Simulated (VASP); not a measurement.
# MgO (P6_3mc) in VASP: further runs

Runs on MgO. Level: LDA. Tasks: single point.

Everything below comes from runs of VASP 6.6.1. Logs are shortened: lines on timing, memory, paths and dates and some standing lists are left out, and cuts for length are marked.

**1. The cell of the first run**

It takes space group P6_3mc (No. 186, hexagonal). Conventional cell: a = 3.308 Å, b = 3.308 Å, c = 4.983 Å, α = 90.00°, β = 90.00°, γ = 120.00°. Mg (site symmetry 3m) has 4 O at 1.97 to 1.99 Å within 2.6 Å. O (site symmetry 3m) has 4 Mg at 1.97 to 1.99 Å within 2.6 Å.

**2. Single point, LDA**

File INCAR:

```
SYSTEM = MgO
ALGO = Normal
EDIFF = 1E-6
ENCUT = 520
ISIF = 2
ISMEAR = 0
LASPH = .TRUE.
LCHARG = .FALSE.
LREAL = .FALSE.
LWAVE = .FALSE.
NBANDS = 16
NELM = 80
PREC = Accurate
SIGMA = 0.01
```

File KPOINTS:

```
k-points
0
G
  7 7 4
  0 0 0
```

File POSCAR:

```
MgO
1.0
    3.3077870000      0.0000000000      0.0000000000
   -1.6538930000      2.8646280000      0.0000000000
    0.0000000000      0.0000000000      4.9828820000
Mg O
2 2
Direct
    0.3333333333      0.6666666667      0.0021600000
    0.6666666667      0.3333333333      0.5021600000
    0.3333333333      0.6666666667      0.4024400000
    0.6666666667      0.3333333333      0.9024400000
```

Potentials or basis: VASP PAW LDA potentials, release 64 (Mg, O).

Launch:

```bash
> cat potpaw_LDA.64/Mg/POTCAR potpaw_LDA.64/O/POTCAR > POTCAR
> mpirun -np 1 vasp_std > vasp.out
```

OUTCAR:

```text
SYSTEM = MgO
   EDIFF = 1E-6
   ENCUT = 520
   ISIF = 2
   ISMEAR = 0
   LASPH = .TRUE.
   LREAL = .FALSE.
   NELM = 80
   PREC = Accurate

 ion  position               nearest neighbor table
   1  0.333  0.667  0.002-   4 1.97   4 1.97   4 1.97   3 1.99   2 3.14   2 3.14   2 3.14   2 3.14
                             2 3.14   2 3.14
   2  0.667  0.333  0.502-   3 1.97   3 1.97   3 1.97   4 1.99   1 3.14   1 3.14   1 3.14   1 3.14
                             1 3.14   1 3.14
   3  0.333  0.667  0.402-   2 1.97   2 1.97   2 1.97   1 1.99
   4  0.667  0.333  0.902-   1 1.97   1 1.97   1 1.97   2 1.99

  LATTYP: Found a hexagonal cell.
 ALAT       =     3.3077870000
 C/A-ratio  =     1.5064095723

  Lattice vectors:

 A1 = (   3.3077870000,   0.0000000000,   0.0000000000)
 A2 = (  -1.6538930000,   2.8646280000,   0.0000000000)
 A3 = (   0.0000000000,   0.0000000000,   4.9828820000)

Analysis of symmetry for initial positions (statically):
=====================================================================
 Subroutine PRICEL returns:
 Original cell was already a primitive cell.

 Routine SETGRP: Setting up the symmetry group for a
 hexagonal supercell.

 Subroutine GETGRP returns: Found 12 space group operations
 (whereof  6 operations were pure point group operations)
 out of a pool of 24 trial point group operations.

The static configuration has the point symmetry C_3v.
 The point group associated with its full space group is C_6v.

Analysis of symmetry for dynamics (positions and initial velocities):
=====================================================================
 Subroutine PRICEL returns:
 Original cell was already a primitive cell.

 Routine SETGRP: Setting up the symmetry group for a
 hexagonal supercell.

 Subroutine GETGRP returns: Found 12 space group operations
 (whereof  6 operations were pure point group operations)
 out of a pool of 24 trial point group operations.

The dynamic configuration has the point symmetry C_3v.
 The point group associated with its full space group is C_6v.

 Subroutine INISYM returns: Found 12 space group operations
 (whereof  6 operations are pure point group operations),
 and found     1 'primitive' translations

----------------------------------------------------------------------------------------

                                     Primitive cell

  volume of cell :      47.2157

  direct lattice vectors                    reciprocal lattice vectors
     3.307787000  0.000000000  0.000000000     0.302316927  0.174542680  0.000000000
    -1.653893000  2.864628000  0.000000000     0.000000000  0.349085466  0.000000000
[... 93 lines left out ...]
   NFREE  =      0    steps in history (QN), initial steepest desc. (CG)
   ISIF   =      2    stress and relaxation
   ISYM   =      2    0-nonsym 1-usesym 2-fastsym
   POTIM  = 0.5000    time-step for ionic-motion
   TEBEG  =    0.0;   TEEND  =   0.0 temperature during run
   PSTRESS=    0.0 pullay stress
   NELECT =      16.0000    total number of electrons
   NUPDOWN=      -1.0000    fix difference up-down
   EMIN   =  10.00;   EMAX   =-10.00  energy-range for DOS
   EFERMI =   0.00;   METHOD = LEGACY
   ISMEAR =     0;   SIGMA  =   0.01  broadening in eV -4-tet -1-fermi 0-gaus
   EFERMI_NEDOS =   21; number of points for ismear=-14 and -15
   IALGO  =     38    algorithm
   IMIX   =      4    mixing-type and parameters
     AMIX     =   0.40;   BMIX     =  1.00
     AMIX_MAG =   1.60;   BMIX_MAG =  1.00
  volume/ion in A,a.u.               =      11.80        79.66
  Fermi-wavevector in a.u.,A,eV,Ry     =   1.141351  2.156841 17.724078  1.302683
  Thomas-Fermi vector in A             =   2.278052
   LORBIT       =      0    0 simple, 1 ext, 2 COOP (PROOUT), +10 PAW based schemes
   GGA     = CA    functional components
   LHFCALC =     F    Hartree Fock is set to
   AEXX    =    0.0000 exact exchange contribution
   IVDW    =     0    specifies the selected vdW correction
   LEPSILON=     F    determine dielectric tensor
   LRPA    =     F    only Hartree local field effects (RPA)
 non-spin polarized calculation
 Gauss-broadening in eV      SIGMA  =   0.01
  energy-cutoff  :      520.00
  volume of cell :       47.22
 maximum number of plane-waves:      1303
 NGX is ok and might be reduce to    28
   NGX = 13   NGY = 13   NGZ = 19

 number of electron      15.9999997 magnetization

 Free energy of the ion-electron system (eV)
  ---------------------------------------------------
  ext. energy  EPLUGINS =         0.00000000
  ---------------------------------------------------
  free energy    TOTEN  =       -26.22829845 eV

  energy without entropy =      -26.22829845  energy(sigma->0) =      -26.22829845

 E-fermi :   0.9045     XC(G=0): -10.2707

 val. band max:        0.8243775851   @ k =   0.0000   0.0000   0.0000
 cond. band min:       4.1816819830   @ k =   0.0000   0.0000   0.0000
 fundamental gap:      3.3573043978
 Fermi energy:         0.9045453086

 k-point     1 :       0.0000    0.0000    0.0000
  band No.  band energies     occupation
      1     -15.1578      2.00000
      2     -14.2981      2.00000
      3      -2.5275      2.00000
      4       0.0245      2.00000
      5       0.0245      2.00000
      6       0.3728      2.00000
[... 433 lines left out ...]
      3      -1.9954      2.00000
      4      -1.9954      2.00000
      5      -1.1237      2.00000
      6      -1.1237      2.00000
[... 8 lines left out ...]
     15      16.3676      0.00000
     16      16.3676      0.00000

------------------------ aborting loop because EDIFF is reached ----------------------------------------

  FORCE on cell =-STRESS in cart. coord.  units (eV):
  Direction    XX          YY          ZZ          XY          YZ          ZX
  --------------------------------------------------------------------------------------
  -------------------------------------------------------------------------------------
  Total       -1.6566469     -1.6566474     -1.4492285     -0.0000003      0.0000000      0.0000000
  in kB      -56.2152530    -56.2152698    -49.1768925     -0.0000098      0.0000000      0.0000000
  external PRESSURE =     -53.8691384 kB  Pullay stress =       0.0000000 kB

 VOLUME and BASIS-vectors are now :
 -----------------------------------------------------------------------------
  energy-cutoff  :      520.00
  volume of cell :       47.22
      direct lattice vectors                 reciprocal lattice vectors
     3.307787000  0.000000000  0.000000000     0.302316927  0.174542680  0.000000000
    -1.653893000  2.864628000  0.000000000     0.000000000  0.349085466  0.000000000
     0.000000000  0.000000000  4.982882000     0.000000000  0.000000000  0.200687072

 POSITION                                       TOTAL-FORCE (eV/Angst)
 -----------------------------------------------------------------------------------
      0.00000      1.90975      0.01076        -0.000000      0.000000      0.048146
      1.65389      0.95488      2.50220         0.000000     -0.000000      0.048146
      0.00000      1.90975      2.00531         0.000000     -0.000000     -0.048146
      1.65389      0.95488      4.49675        -0.000000      0.000000     -0.048146
 -----------------------------------------------------------------------------------
    total drift:                               -0.000000     -0.000000      0.001553

  FREE ENERGIE OF THE ION-ELECTRON SYSTEM (eV)
  ---------------------------------------------------
  free  energy   TOTEN  =       -26.2282984520 eV

  energy  without entropy=      -26.2282984520  energy(sigma->0) =      -26.22829845
```

Wall time 10 s (1 thread of Intel Xeon Platinum 8488C (Sapphire Rapids), shared host); peak memory 0.16 GiB.

What came out:

* Free energy: -26.2283 eV
* Pressure: -5.4 GPa
* Largest force: 0.048 eV/Å
* Band gap on the k mesh: 3.36 eV, direct

Forces in eV/Å, atoms in the order of the input:
```
Mg   0.000  0.000  0.048
Mg   0.000  0.000  0.048
O    0.000  0.000 -0.048
O    0.000  0.000 -0.048
```

LDA gaps usually lie below the measured ones, often by a third to a half.

**3. Single point, LDA**

Changes to INCAR since step 2:

```diff
@@ -4,2 +4,3 @@
 ENCUT = 520
+GGA = CA
 ISIF = 2
@@ -11,3 +12,3 @@
 NBANDS = 16
-NELM = 80
+NELM = 100
 PREC = Accurate
```

KPOINTS is that of step 2.

POSCAR is that of step 2.

Potentials or basis: VASP PAW LDA potentials, release 64 (Mg, O).

Launch:

```bash
> cat potpaw_LDA.64/Mg/POTCAR potpaw_LDA.64/O/POTCAR > POTCAR
> mpirun -np 1 vasp_std > vasp.out
```

It took 11 s on 1 thread of Intel Xeon Platinum 8488C (Sapphire Rapids), shared host; peak memory 0.15 GiB.

The run converged. Its results:

```yaml
Free_energy: -26.2283 eV
Pressure: -5.4 GPa
Largest_force: 0.048 eV/Å
Band_gap_on_the_k_mesh: 3.36 eV, direct
```

Forces in eV/Å, atoms in the order of the input:
```
Mg   0.000  0.000  0.048
Mg   0.000  0.000  0.048
O    0.000  0.000 -0.048
O    0.000  0.000 -0.048
```

Stress tensor (GPa, compression positive):
```
-5.62  0.00  0.00
 0.00 -5.62  0.00
 0.00  0.00 -4.92
```

Levels at points of the mesh, in eV from the valence-band top:
| k point | band 4 | band 5 | band 6 | band 7 | band 8 | band 9 | band 10 | band 11 | band 12 | band 13 |
| --- | --- | --- | --- | --- | --- | --- | --- | --- | --- | --- |
| (0.00, 0.00, 0.00) | -0.80 | -0.80 | -0.45 | -0.45 | 0.00 | 3.36 | 8.31 | 10.16 | 13.81 | 13.81 |
| (0.00, 0.00, 0.50) | -2.07 | -0.63 | -0.63 | -0.63 | -0.63 | 5.86 | 5.86 | 12.96 | 12.96 | 14.29 |

LDA gaps usually lie below the measured ones, often by a third to a half.

**4. Single point, LDA**

File INCAR:

```
SYSTEM = MgO
ALGO = Normal
EDIFF = 1E-6
ENCUT = 600
GGA = CA
GGA_COMPAT = .FALSE.
ISIF = 2
ISMEAR = 0
LASPH = .TRUE.
LCHARG = .FALSE.
LREAL = .FALSE.
LWAVE = .FALSE.
NBANDS = 24
NELM = 120
PREC = Accurate
SIGMA = 0.01
```

KPOINTS is that of step 3.

POSCAR is that of step 3.

Potentials or basis: VASP PAW LDA potentials, release 64 (Mg_sv, O).

Launch:

```bash
> cat potpaw_LDA.64/Mg_sv/POTCAR potpaw_LDA.64/O/POTCAR > POTCAR
> mpirun -np 1 vasp_std > vasp.out
```

OUTCAR:

```text
SYSTEM = MgO
   EDIFF = 1E-6
   ENCUT = 600
   GGA = CA
   ISIF = 2
   ISMEAR = 0
   LASPH = .TRUE.
   LREAL = .FALSE.
   NELM = 120
   PREC = Accurate

 ion  position               nearest neighbor table
   1  0.333  0.667  0.002-   4 1.97   4 1.97   4 1.97   3 1.99
   2  0.667  0.333  0.502-   3 1.97   3 1.97   3 1.97   4 1.99
   3  0.333  0.667  0.402-   2 1.97   2 1.97   2 1.97   1 1.99
   4  0.667  0.333  0.902-   1 1.97   1 1.97   1 1.97   2 1.99

  LATTYP: Found a hexagonal cell.
[... 845 lines left out ...]

  FORCE on cell =-STRESS in cart. coord.  units (eV):
  Direction    XX          YY          ZZ          XY          YZ          ZX
  --------------------------------------------------------------------------------------
  -------------------------------------------------------------------------------------
  Total       -1.2176765     -1.2176768     -1.1227052     -0.0000002     -0.0000000     -0.0000000
  in kB      -41.3196012    -41.3196135    -38.0969258     -0.0000072     -0.0000000     -0.0000000
  external PRESSURE =     -40.2453802 kB  Pullay stress =       0.0000000 kB

 VOLUME and BASIS-vectors are now :
 -----------------------------------------------------------------------------
  energy-cutoff  :      600.00
  volume of cell :       47.22
      direct lattice vectors                 reciprocal lattice vectors
     3.307787000  0.000000000  0.000000000     0.302316927  0.174542680  0.000000000
    -1.653893000  2.864628000  0.000000000     0.000000000  0.349085466  0.000000000
     0.000000000  0.000000000  4.982882000     0.000000000  0.000000000  0.200687072

 POSITION                                       TOTAL-FORCE (eV/Angst)
 -----------------------------------------------------------------------------------
      0.00000      1.90975      0.01076         0.000000      0.000000      0.032464
      1.65389      0.95488      2.50220         0.000000     -0.000000      0.032464
      0.00000      1.90975      2.00531        -0.000000      0.000000     -0.032464
      1.65389      0.95488      4.49675        -0.000000      0.000000     -0.032464
 -----------------------------------------------------------------------------------
    total drift:                               -0.000001     -0.000000      0.006090

  FREE ENERGIE OF THE ION-ELECTRON SYSTEM (eV)
  ---------------------------------------------------
  free  energy   TOTEN  =       -25.9114631535 eV

  energy  without entropy=      -25.9114631535  energy(sigma->0) =      -25.91146315
```

stdout:

```text
POSCAR found type information on POSCAR MgO
 POSCAR found :  2 types and       4 ions
 scaLAPACK will be used
 LDA part: xc-table for (Slater(with rela. corr.)+CA(PZ))
 , standard interpolation
 POSCAR, INCAR and KPOINTS ok, starting setup
 FFT: planning ... GRIDC
 FFT: planning ... GRID_SOFT
 FFT: planning ... GRID
 WAVECAR not read
 entering main loop
```

It took 21 s on 1 thread of Intel Xeon Platinum 8375C at 2.90GHz (Ice Lake), shared host; peak memory 0.16 GiB.

Results:

```yaml
Free_energy: -25.9115 eV
Pressure: -4.0 GPa
Largest_force: 0.032 eV/Å
Band_gap_on_the_k_mesh: 3.37 eV, direct
```

Forces in eV/Å, atoms in the order of the input:
```
Mg   0.000  0.000  0.032
Mg   0.000  0.000  0.032
O    0.000  0.000 -0.032
O    0.000  0.000 -0.032
```

Caveat: the cutoff is under 1.25 times the usual one of these potentials, so pressure, stress and relaxed cells hold a basis-set (Pulay) error.

**5. Single point, LDA**

Changes to INCAR since step 4:

```diff
@@ -4,3 +4,2 @@
 ENCUT = 600
-GGA = CA
 GGA_COMPAT = .FALSE.
```

KPOINTS is that of step 4.

POSCAR is that of step 4.

Launch:

```bash
> cat potpaw_LDA.64/Mg_sv/POTCAR potpaw_LDA.64/O/POTCAR > POTCAR
> mpirun -np 1 vasp_std > vasp.out
```

Wall time 18 s (1 thread of Intel Xeon 6975P-C (Granite Rapids), shared host); peak memory 0.16 GiB.

The run converged. Its results:

- Free energy: -25.9115 eV
- Pressure: -4.0 GPa
- Largest force: 0.032 eV/Å
- Band gap on the k mesh: 3.37 eV, direct

Forces in eV/Å, atoms in the order of the input:
```
Mg   0.000  0.000  0.032
Mg   0.000  0.000  0.032
O    0.000  0.000 -0.032
O    0.000  0.000 -0.032
```

Stress tensor (GPa, compression positive):
```
-4.13  0.00  0.00
 0.00 -4.13  0.00
 0.00  0.00 -3.81
```

Levels at points of the mesh, in eV from the valence-band top:
```tsv
k point	band 13	band 14	band 15	band 16	band 17	band 18	band 19	band 20
(0.00, 0.00, 0.00)	-0.79	-0.45	-0.45	0.00	3.37	8.34	10.17	13.81
(0.00, 0.00, 0.50)	-0.63	-0.63	-0.63	-0.63	5.87	5.87	12.98	12.98
```

Caveat: the cutoff is under 1.25 times the usual one of these potentials, so pressure, stress and relaxed cells hold a basis-set (Pulay) error.

A second look at the settings:

A setting needs another look in one of the VASP runs behind these results (MgO, LDA, 7×7×4 mesh, Mg_sv). ENCUT = 600 eV leaves little margin over the default cutoff (ENMAX) of the Mg_sv potential. An incomplete basis shows most in the stress, where it acts as a false pressure (Pulay stress), and so also in a relaxed cell. The usual choice for stresses is about 1.3 times the largest ENMAX.

The run was repeated with this line in the INCAR, all else as before:

```
ENCUT = 650
```

|  | first run | second run |
| --- | --- | --- |
| pressure (GPa) | -4.02 | -4.34 |
| gap on the k mesh (eV) | 3.37 | 3.37 |
| largest force on an atom (eV/Å) | 0.032 | 0.030 |

With the change the pressure falls by 0.32 GPa. As far as this setting goes, the second run's values are the better ones. The other settings and the input cell are as before, and weren't tested.

Both runs used VASP 6.6.1, the later one in a build with local bug fixes that don't change this comparison. The second took 21 s on one core of an Intel Xeon Platinum 8375C, on a shared host.
